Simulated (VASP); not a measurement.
BTe: relaxation of cell and atoms with PBE

The system is BTe.

```
B Te
1.0
     3.43206    0.00000    0.00000
     0.00000    3.43206    0.00000
     0.00000    0.00000    3.43206
B Te
1 1
Cartesian
  0.0000 0.0000 0.0000
  1.7160 1.7160 1.7160
```

```yaml
Program: VASP 6.6.1
Task: relaxation of cell and atoms
Functional: PBE
Potentials_or_basis: VASP PAW PBE potentials, release 64 (B, Te)
Cutoff: 500 eV
k_mesh: 6 × 6 × 6
Occupations: gaussian, width 0.1 eV
Spin: no spin polarisation
Dipole_correction: no
Further_INCAR_settings: ALGO = Normal; EDIFF = 1e-07; IBRION = 2; EDIFFG = -0.04; NSW = 90; ISIF = 3
```

The relaxed volume is 16.85 Å³/atom and the relaxed cell is a = 3.230 Å, b = 3.230 Å, c = 3.230 Å, α = 90.00°, β = 90.00°, γ = 90.00°. The space group after relaxing (to 0.1 Å) is Pm-3m (No. 221) and the energy gained by relaxing is 105.9 meV/atom. The ionic steps are 3 and the pressure after relaxing is 0.3 GPa.

The path:
| step | energy change (eV) | largest force (eV/Å) | pressure (GPa) | volume (Å³) |
| --- | --- | --- | --- | --- |
| 1 | 0.0000 | 0.0000 | -8.36 | 40.43 |
| 2 | -0.2074 | 0.0000 | -1.80 | 34.56 |
| 3 | -0.2118 | 0.0000 | 0.26 | 33.70 |

Final structure:
```cif
data_structure
_symmetry_space_group_name_H-M 'P 1'
_symmetry_Int_Tables_number 1
_cell_length_a 3.2300
_cell_length_b 3.2300
_cell_length_c 3.2300
_cell_angle_alpha 90.000
_cell_angle_beta 90.000
_cell_angle_gamma 90.000
_cell_volume 33.70
loop_
_atom_site_label
_atom_site_type_symbol
_atom_site_fract_x
_atom_site_fract_y
_atom_site_fract_z
_atom_site_occupancy
B1 B 0.00000 0.00000 0.00000 1
Te1 Te 0.50000 0.50000 0.50000 1
```

Levels at points of the mesh, in eV from the Fermi level:
| k point | band 2 | band 3 | band 4 | band 5 | band 6 | band 7 |
| --- | --- | --- | --- | --- | --- | --- |
| (0.00, 0.00, 0.00) | -2.49 | -1.86 | -1.86 | -1.86 | 4.21 | 4.21 |
| (0.50, 0.00, 0.00) | -9.63 | 1.27 | 1.27 | 1.63 | 1.65 | 1.65 |
| (0.50, 0.50, 0.00) | -6.77 | -6.77 | -5.88 | 2.49 | 2.82 | 4.76 |
| (0.50, 0.50, 0.50) | -4.04 | -4.04 | -4.04 | -4.03 | -2.09 | -2.09 |

It took 16 s on 1 thread of Intel Xeon 8481C, with other jobs on the host, peak memory 0.16 GiB.

Caveat: the volume moved by over 15 % at a fixed basis, so the end points are rough; the highest band isn't always empty, so the run may have too few bands; spin-orbit coupling is left out, which moves the levels of the heavy elements.

Refining the calculation:

The output of the VASP run above holds a warning:

```
Your highest band is occupied at some k-points! Unless you are
performing a calculation for an insulator or semiconductor, without
unoccupied bands, you have included TOO FEW BANDS!! Please increase
the parameter NBANDS in file INCAR to ensure that the highest band
is unoccupied at all k-points. It is always recommended to include
a few unoccupied bands to accelerate the convergence of
molecular-dynamics runs (even for insulators or semiconductors),
since the presence of unoccupied bands improves wavefunction
prediction and helps to suppress 'band-crossings'.
```

With 8 bands the highest one wasn't always empty. A run without an empty band can't tell whether further states should be occupied, and if they should, its results are off.

The run was repeated with this line in the INCAR, and nothing else changed:

```
NBANDS = 14
```

The warning no longer appears.

|  | first run | second run |
| --- | --- | --- |
| relaxed volume per atom (Å³) | 16.85 | 16.85 |
| relaxed length of the first cell vector (Å) | 3.230 | 3.230 |

Here the values hardly move, which could only be known by checking.

Both runs used VASP 6.6.1, the later one in a build with local bug fixes. The second took 14 s on one core of an Intel Xeon 6975P-C, on a shared host.

Command line:

```sh
cat potpaw_PBE.64/B/POTCAR potpaw_PBE.64/Te/POTCAR > POTCAR
mpirun -np 1 vasp_std > vasp.out
```
